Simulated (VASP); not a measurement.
A run of VASP 6.6.1:

File INCAR:

```
SYSTEM = MgO
ALGO = Normal
EDIFF = 1E-6
ENCUT = 600
GGA = CA
GGA_COMPAT = .False.
ISIF = 2
ISMEAR = 0
LASPH = .True.
LCHARG = .False.
LREAL = .False.
LWAVE = .False.
NBANDS = 15
NELM = 120
PREC = Accurate
SIGMA = 0.05
```

Contents of KPOINTS:

```
k-points
0
Gamma
  9 9 8
  0 0 0
```

POSCAR

```
MgO
1.0
    2.9820912170      0.0000000000      0.0000000000
   -1.4910456085      2.5825667503      0.0000000000
    0.0000000000      0.0000000000      2.7600704000
Mg O
1 1
Direct
    0.0000000000      0.0000000000      0.0000000000
    0.3333333333      0.6666666667      0.5000000000
```

Potentials or basis: VASP PAW LDA potentials, release 64 (Mg_sv, O).

The run is started by

```bash
$ cat potpaw_LDA.64/Mg_sv/POTCAR potpaw_LDA.64/O/POTCAR > POTCAR
$ mpirun -np 1 vasp_std > vasp.out
```

Hardware: 1 thread of Intel(R) Xeon(R) Platinum 8559C (Emerald Rapids), with other jobs on the host.

Q: How long does it take, and how much memory?

A: Run time: 7.1 s on 1 thread of Intel(R) Xeon(R) Platinum 8559C (Emerald Rapids) (shared host), peak memory 0.13 GiB. Counts: scf iterations 12, k points 60.

Refining the calculation:

A setting needs another look in the VASP run above. ENCUT = 600 eV leaves little margin over the default cutoff (ENMAX) of the Mg_sv potential. An incomplete basis shows most in the stress, where it acts as a false pressure (Pulay stress), and so also in a relaxed cell. The usual choice for stresses is about 1.3 times the largest ENMAX.

So the calculation was run again with this line in the INCAR, all else as before:

```
ENCUT = 650
```

|  | first run | second run |
| --- | --- | --- |
| pressure (GPa) | -15.85 | -16.17 |

With the change the pressure falls by 0.32 GPa. As far as this setting goes, the second run's values are the better ones. The other settings and the input cell are as before, and weren't tested.

Both runs used VASP 6.6.1, the later one in a build with local bug fixes that don't change this comparison. The second took 6.6 s on one core of an Intel Xeon 6975P-C, on a shared host.
